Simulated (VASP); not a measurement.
# MgO (P6_3mc) in VASP: settings compared, part 2 of 2

VASP 6.6.1.

## (4) Single point, PBE

This run uses another cell than the first one, of 11.80 Å³/atom, 1.020 times its volume.

File INCAR:

```
SYSTEM = MgO
PREC = Accurate
ENCUT = 600
EDIFF = 1E-6
ISMEAR = -1
SIGMA = 0.03
LREAL = .FALSE.
LASPH = .TRUE.
NELM = 120
ALGO = Normal
ISIF = 2
LWAVE = .FALSE.
LCHARG = .TRUE.
GGA = PE
LELF = .TRUE.
LVHAR = .TRUE.
NBANDS = 16
GGA_COMPAT = .FALSE.
```

File KPOINTS:

```
Automatic mesh
0
G
  5 5 4
  0 0 0
```

File POSCAR:

```
MgO
1.0
    3.3077869865      0.0000000000      0.0000000000
   -1.6538934933      2.8646275606      0.0000000000
    0.0000000000      0.0000000000      4.9828816700
Mg O
2 2
Direct
    0.6666666667      0.3333333333      0.5021597400
    0.3333333333      0.6666666667      0.0021597400
    0.6666666667      0.3333333333      0.9024402600
    0.3333333333      0.6666666667      0.4024402600
```

Potentials or basis: VASP PAW PBE potentials, release 64 (Mg, O).

Run with:

```
$ cat potpaw_PBE.64/Mg/POTCAR potpaw_PBE.64/O/POTCAR > POTCAR
$ mpirun -np 1 vasp_std > vasp.out
```

OUTCAR:

```text
SYSTEM = MgO
   PREC = Accurate
   ENCUT = 600
   EDIFF = 1E-6
   ISMEAR = -1
   LREAL = .FALSE.
   LASPH = .TRUE.
   NELM = 120
   ISIF = 2
   GGA = PE

 ion  position               nearest neighbor table
   1  0.667  0.333  0.502-   4 1.97   4 1.97   4 1.97   3 1.99   2 3.14   2 3.14   2 3.14   2 3.14
                             2 3.14   2 3.14
   2  0.333  0.667  0.002-   3 1.97   3 1.97   3 1.97   4 1.99   1 3.14   1 3.14   1 3.14   1 3.14
                             1 3.14   1 3.14
   3  0.667  0.333  0.902-   2 1.97   2 1.97   2 1.97   1 1.99
   4  0.333  0.667  0.402-   1 1.97   1 1.97   1 1.97   2 1.99

  LATTYP: Found a hexagonal cell.
 ALAT       =     3.3077869865
 C/A-ratio  =     1.5064094787

  Lattice vectors:

 A1 = (   3.3077869865,   0.0000000000,   0.0000000000)
 A2 = (  -1.6538934933,   2.8646275606,   0.0000000000)
 A3 = (   0.0000000000,   0.0000000000,   4.9828816700)

Analysis of symmetry for initial positions (statically):
=====================================================================
 Subroutine PRICEL returns:
 Original cell was already a primitive cell.

 Routine SETGRP: Setting up the symmetry group for a
 hexagonal supercell.

 Subroutine GETGRP returns: Found 12 space group operations
 (whereof  6 operations were pure point group operations)
 out of a pool of 24 trial point group operations.

The static configuration has the point symmetry C_3v.
 The point group associated with its full space group is C_6v.

Analysis of symmetry for dynamics (positions and initial velocities):
=====================================================================
 Subroutine PRICEL returns:
 Original cell was already a primitive cell.

 Routine SETGRP: Setting up the symmetry group for a
 hexagonal supercell.

 Subroutine GETGRP returns: Found 12 space group operations
 (whereof  6 operations were pure point group operations)
 out of a pool of 24 trial point group operations.

The dynamic configuration has the point symmetry C_3v.
 The point group associated with its full space group is C_6v.

 Subroutine INISYM returns: Found 12 space group operations
 (whereof  6 operations are pure point group operations),
 and found     1 'primitive' translations

----------------------------------------------------------------------------------------

                                     Primitive cell

  volume of cell :      47.2157

  direct lattice vectors                    reciprocal lattice vectors
     3.307786987  0.000000000  0.000000000     0.302316928  0.174542760  0.000000000
    -1.653893493  2.864627561  0.000000000     0.000000000  0.349085519  0.000000000
     0.000000000  0.000000000  4.982881670     0.000000000  0.000000000  0.200687086

  length of vectors
     3.307786987  3.307786987  4.982881670     0.349085519  0.349085519  0.200687086

  position of ions in fractional coordinates (direct lattice)
     0.666666667  0.333333333  0.502159740
     0.333333333  0.666666667  0.002159740
     0.666666667  0.333333333  0.902440260
     0.333333333  0.666666667  0.402440260

  ion indices of the primitive-cell ions
   primitive index   ion index
                 1           1
                 2           2
                 3           3
                 4           4

----------------------------------------------------------------------------------------

 KPOINTS: Automatic mesh
[... 34 lines left out ...]
  0.400000  0.200000  0.250000     12.000000
  0.000000  0.000000  0.500000      1.000000
  0.200000 -0.000000  0.500000      6.000000
  0.400000 -0.000000  0.500000      6.000000
  0.200000  0.200000  0.500000      6.000000
  0.400000  0.200000  0.500000      6.000000
   k-points           NKPTS =     15   k-points in BZ     NKDIM =     15   number of bands    NBANDS=     16
   number of dos      NEDOS =    301   number of ions     NIONS =      4
   total plane-waves  NPLWV =  31360
   dimension x,y,z NGX =    28 NGY =   28 NGZ =   40
   dimension x,y,z NGXF=    56 NGYF=   56 NGZF=   80
   ions per type =               2   2
   NGX,Y,Z   is equivalent  to a cutoff of  14.07, 14.07, 13.35 a.u.
   NGXF,Y,Z  is equivalent  to a cutoff of  28.15, 28.15, 26.69 a.u.
 SYSTEM =  MgO
   PREC   = accura    normal or accurate (medium, high low for compatibility)
   ISTART =      0    job   : 0-new  1-cont  2-samecut
   ICHARG =      2    charge: 1-file 2-atom 10-const
   ISPIN  =      1    spin polarized calculation?
   LNONCOLLINEAR =      F non collinear calculations
   LSORBIT =      F    spin-orbit coupling
   LASPH  =      T    aspherical Exc in radial PAW
   ENCUT  =  600.0 eV  44.10 Ry    6.64 a.u.   6.61  6.61  9.95*2*pi/ulx,y,z
   NELM   =    120;   NELMIN=  2; NELMDL= -5     # of ELM steps
   EDIFF  = 0.1E-05   stopping-criterion for ELM
   LREAL  =      F    real-space projection
   EDIFFG = 0.1E-04   stopping-criterion for IOM
   NSW    =      0    number of steps for IOM
   IBRION =     -1    ionic relax: 0-MD 1-quasi-New 2-CG
   NFREE  =      0    steps in history (QN), initial steepest desc. (CG)
   ISIF   =      2    stress and relaxation
   ISYM   =      2    0-nonsym 1-usesym 2-fastsym
   POTIM  = 0.5000    time-step for ionic-motion
   TEBEG  =    0.0;   TEEND  =   0.0 temperature during run
   PSTRESS=    0.0 pullay stress
   NELECT =      16.0000    total number of electrons
   NUPDOWN=      -1.0000    fix difference up-down
   EMIN   =  10.00;   EMAX   =-10.00  energy-range for DOS
   EFERMI =   0.00;   METHOD = LEGACY
   ISMEAR =    -1;   SIGMA  =   0.03  broadening in eV -4-tet -1-fermi 0-gaus
   EFERMI_NEDOS =   21; number of points for ismear=-14 and -15
   IALGO  =     38    algorithm
   IMIX   =      4    mixing-type and parameters
     AMIX     =   0.40;   BMIX     =  1.00
     AMIX_MAG =   1.60;   BMIX_MAG =  1.00
  volume/ion in A,a.u.               =      11.80        79.66
  Fermi-wavevector in a.u.,A,eV,Ry     =   1.141351  2.156842 17.724080  1.302683
  Thomas-Fermi vector in A             =   2.278052
   LORBIT       =      0    0 simple, 1 ext, 2 COOP (PROOUT), +10 PAW based schemes
   GGA     = PE    functional components
   LHFCALC =     F    Hartree Fock is set to
   AEXX    =    0.0000 exact exchange contribution
   IVDW    =     0    specifies the selected vdW correction
   LEPSILON=     F    determine dielectric tensor
   LRPA    =     F    only Hartree local field effects (RPA)
 non-spin polarized calculation
  energy-cutoff  :      600.00
  volume of cell :       47.22
 maximum number of plane-waves:      1610
 NGX is ok and might be reduce to    28
   NGX = 13   NGY = 13   NGZ = 19

 number of electron      15.9999997 magnetization

 Free energy of the ion-electron system (eV)
  ---------------------------------------------------
  ext. energy  EPLUGINS =         0.00000000
  ---------------------------------------------------
  free energy    TOTEN  =       -23.52553548 eV

  energy without entropy =      -23.52553548  energy(sigma->0) =      -23.52553548

 E-fermi :   1.7425     XC(G=0):  -9.7434

 val. band max:        1.1571751036   @ k =   0.0000   0.0000   0.0000
 cond. band min:       4.6207009209   @ k =   0.0000   0.0000   0.0000
 fundamental gap:      3.4635258173
 Fermi energy:         1.7425499070

 k-point     1 :       0.0000    0.0000    0.0000
  band No.  band energies     occupation
      1     -15.1167      2.00000
      2     -14.3062      2.00000
      3      -2.1267      2.00000
      4       0.3680      2.00000
      5       0.3680      2.00000
      6       0.7096      2.00000
[... 262 lines left out ...]
      3      -1.7384      2.00000
      4      -1.7384      2.00000
      5      -0.5446      2.00000
      6      -0.5446      2.00000
[... 8 lines left out ...]
     15      16.7910      0.00000
     16      16.7910      0.00000

------------------------ aborting loop because EDIFF is reached ----------------------------------------

  FORCE on cell =-STRESS in cart. coord.  units (eV):
  Direction    XX          YY          ZZ          XY          YZ          ZX
  --------------------------------------------------------------------------------------
  -------------------------------------------------------------------------------------
  Total        0.7863113      0.7863113      0.8505576     -0.0000000      0.0000000      0.0000000
  in kB       26.6820273     26.6820273     28.8621062     -0.0000000      0.0000000      0.0000000
  external PRESSURE =      27.4087202 kB  Pullay stress =       0.0000000 kB

 VOLUME and BASIS-vectors are now :
 -----------------------------------------------------------------------------
  energy-cutoff  :      600.00
  volume of cell :       47.22
      direct lattice vectors                 reciprocal lattice vectors
     3.307786987  0.000000000  0.000000000     0.302316928  0.174542760  0.000000000
    -1.653893493  2.864627561  0.000000000     0.000000000  0.349085519  0.000000000
     0.000000000  0.000000000  4.982881670     0.000000000  0.000000000  0.200687086

 POSITION                                       TOTAL-FORCE (eV/Angst)
 -----------------------------------------------------------------------------------
      1.65389      0.95488      2.50220         0.000000      0.000000      0.007845
     -0.00000      1.90975      0.01076         0.000000     -0.000000      0.007845
      1.65389      0.95488      4.49675        -0.000000      0.000000     -0.007845
     -0.00000      1.90975      2.00531         0.000000      0.000000     -0.007845
 -----------------------------------------------------------------------------------
    total drift:                               -0.000000     -0.000000      0.002115

  FREE ENERGIE OF THE ION-ELECTRON SYSTEM (eV)
  ---------------------------------------------------
  free  energy   TOTEN  =       -23.5255354808 eV

  energy  without entropy=      -23.5255354807  energy(sigma->0) =      -23.52553548
```

Run time: 21 s. Hardware: 1 thread of Intel Xeon Platinum 8259CL at 2.50GHz (Skylake/Cascade Lake), shared host; peak memory 0.17 GiB.

What came out:

| Item | Value |
| --- | --- |
| Free energy | -23.5255 eV |
| Pressure | 2.7 GPa |
| Largest force | 0.008 eV/Å |
| Band gap on the k mesh | 3.46 eV, direct |

Forces on the atoms (eV/Å):
```
Mg   0.000  0.000  0.008
Mg   0.000  0.000  0.008
O    0.000  0.000 -0.008
O    0.000  0.000 -0.008
```

Stress tensor (GPa, compression positive):
```
2.67 0.00 0.00
0.00 2.67 0.00
0.00 0.00 2.89
```

Caveat: the k points lie up to 0.44 Å⁻¹ apart.

## (5) Summary

| level | potentials or basis | cell | k mesh | smearing | second run | gap on the mesh (eV) | pressure (GPa) | largest force (eV/Å) |
| --- | --- | --- | --- | --- | --- | --- | --- | --- |
| LDA | VASP PAW LDA potentials, release 64 (Mg_sv, O) | a = 3.286, b = 3.286, c = 4.949 Å, angles 90.0, 90.0, 120.0°, 4 atoms | 9 × 9 × 6 | fermi-dirac 0.05 eV | valence_matched | 3.48 | -1.6 | 0.01 |
| LDA | VASP PAW LDA potentials, release 64 (Mg_sv, O) | a = 3.373, b = 3.373, c = 5.081 Å, angles 90.0, 90.0, 120.0°, 4 atoms | 9 × 9 × 6 | fermi-dirac 0.05 eV | valence_matched | 3.06 | -10.0 | 0.08 |
| PBE | VASP PAW PBE potentials, release 64 (Mg, O) | a = 3.308, b = 3.308, c = 4.983 Å, angles 90.0, 90.0, 120.0°, 4 atoms | 5 × 5 × 4 | fermi-dirac 0.03 eV | - | 3.46 | 2.7 | 0.01 |

Alike in all rows: task single point; no spin polarisation; cutoff (eV) 600.

Caveats: some runs use coarse meshes; the cutoff is under 1.25 times the usual one of these potentials, so pressure, stress and relaxed cells hold a basis-set (Pulay) error (some runs).

Total energies depend on the potentials used, so only differences within one code and one set of settings carry meaning.

Refining the calculation:

A setting needs another look in some of the VASP runs behind these results. With these potentials the plane-wave cutoff is too low for an accurate stress. An incomplete basis shows most in the stress, where it acts as a false pressure (Pulay stress), and so also in a relaxed cell. The usual choice for stresses is about 1.3 times the largest ENMAX.

The runs in the next table were repeated with the change shown and all else as before. No other runs are compared here.

| run | change | quantity | first run | second run |
| --- | --- | --- | --- | --- |
| MgO, LDA, 9×9×6 mesh, Mg_sv, input cell of 11.57 Å³ per atom; its input isn't in this part, but step 5 uses its results | ENCUT 600 → 650 | pressure (GPa) | -1.59 | -1.91 |
| MgO, LDA, 9×9×6 mesh, Mg_sv, input cell of 12.51 Å³ per atom; its input isn't in this part, but step 5 uses its results | ENCUT 600 → 650 | pressure (GPa) | -9.99 | -10.28 |

As far as this setting goes, the second runs' values are the better ones. The other settings and the input cells are as before, and weren't tested. What the text above works out from the first values needs another look.

All runs used VASP 6.6.1, the later ones in a build with local bug fixes that don't change this comparison. The second runs took 25 s to 33 s each on one core of an Intel Xeon, on a shared host.
